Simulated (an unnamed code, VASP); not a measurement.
# Os in VASP and in the unnamed code

```
CELL_PARAMETERS angstrom
2.75278 0.00000 0.00000
-1.37639 2.38398 0.00000
0.00000 0.00000 13.05273
ATOMIC_POSITIONS crystal
Os 0.00000 0.00000 0.00000
Os 0.33333 0.66667 0.16667
Os 0.66667 0.33333 0.33333
Os 0.00000 0.00000 0.50000
Os 0.66667 0.33333 0.66667
Os 0.33333 0.66667 0.83333
```

Alike in both runs: task relaxation of cell and atoms; functional PBE; k mesh 18 × 18 × 4; occupations gaussian, width 0.1 eV; no spin polarisation.

|  | VASP | unnamed code |
| --- | --- | --- |
| version | VASP 6.6.1 | unnamed code |
| potentials or method | VASP PAW PBE potentials, release 64 (Os), cutoff 600 eV | scalar-relativistic, plane waves, PAW |
| valence electrons in the cell | 48 | 96 |

|  | VASP | unnamed code | unnamed code less VASP |
| --- | --- | --- | --- |
| gap on the k mesh at the Fermi level, each at its own relaxed structure (eV) | none | none | - |
| relaxed volume (Å³/atom) | 14.35 | 14.35 | +0.001 |
| relaxed cell length with the largest relative difference (Å) | 13.239 | 13.239 | +0.0004 |

A gap of «none» marks a metal or a gap that the smearing closes. VASP's potentials hold 48 valence electrons a cell and the unnamed code's 96, so a difference there can come from the potentials and not from the codes.

Neither program's run includes spin-orbit coupling. Noted on VASP's run: too few bands were computed for a metal, which may touch its energy and stress.

How long it took:

|  | VASP | unnamed code |
| --- | --- | --- |
| wall time | not given | 48 s |
| run on | 1 core | 1 thread |
| processor | AMD EPYC 9R45 (Zen 5) | AMD EPYC 9R45 (Zen 5) |
| launch command | `mpirun -np 1 vasp_std > vasp.out` | `dft run input.yaml --threads 1 --pin off --max-ram 2560MiB --backend cpu --events-out ev --progress --plain --runs-dir out` |

Each run was timed once on a host shared with other jobs, which can slow it. The unnamed code's time covers its whole relaxation, of 6 steps. The unnamed code was a development build. These times show the scale of the cost.

A closer look at the VASP input:

The output of the VASP run above holds a warning:

```
Your highest band is occupied at some k-points! Unless you are
performing a calculation for an insulator or semiconductor, without
unoccupied bands, you have included TOO FEW BANDS!! Please increase
the parameter NBANDS in file INCAR to ensure that the highest band
is unoccupied at all k-points. It is always recommended to include
a few unoccupied bands to accelerate the convergence of
molecular-dynamics runs (even for insulators or semiconductors),
since the presence of unoccupied bands improves wavefunction
prediction and helps to suppress 'band-crossings'.
```

With 28 bands the highest one wasn't always empty. A run without an empty band can't tell whether further states should be occupied, and if they should, its results are off.

The run was repeated with this line in the INCAR, all else as before:

```
NBANDS = 40
```

The warning no longer appears.

|  | first run | second run |
| --- | --- | --- |
| relaxed volume per atom (Å³) | 14.35 | 14.35 |
| relaxed length of the third cell vector (Å) | 13.239 | 13.239 |

Here the values hardly move, which could only be known by checking.

Both runs used VASP 6.6.1, the later one in a build with local bug fixes.
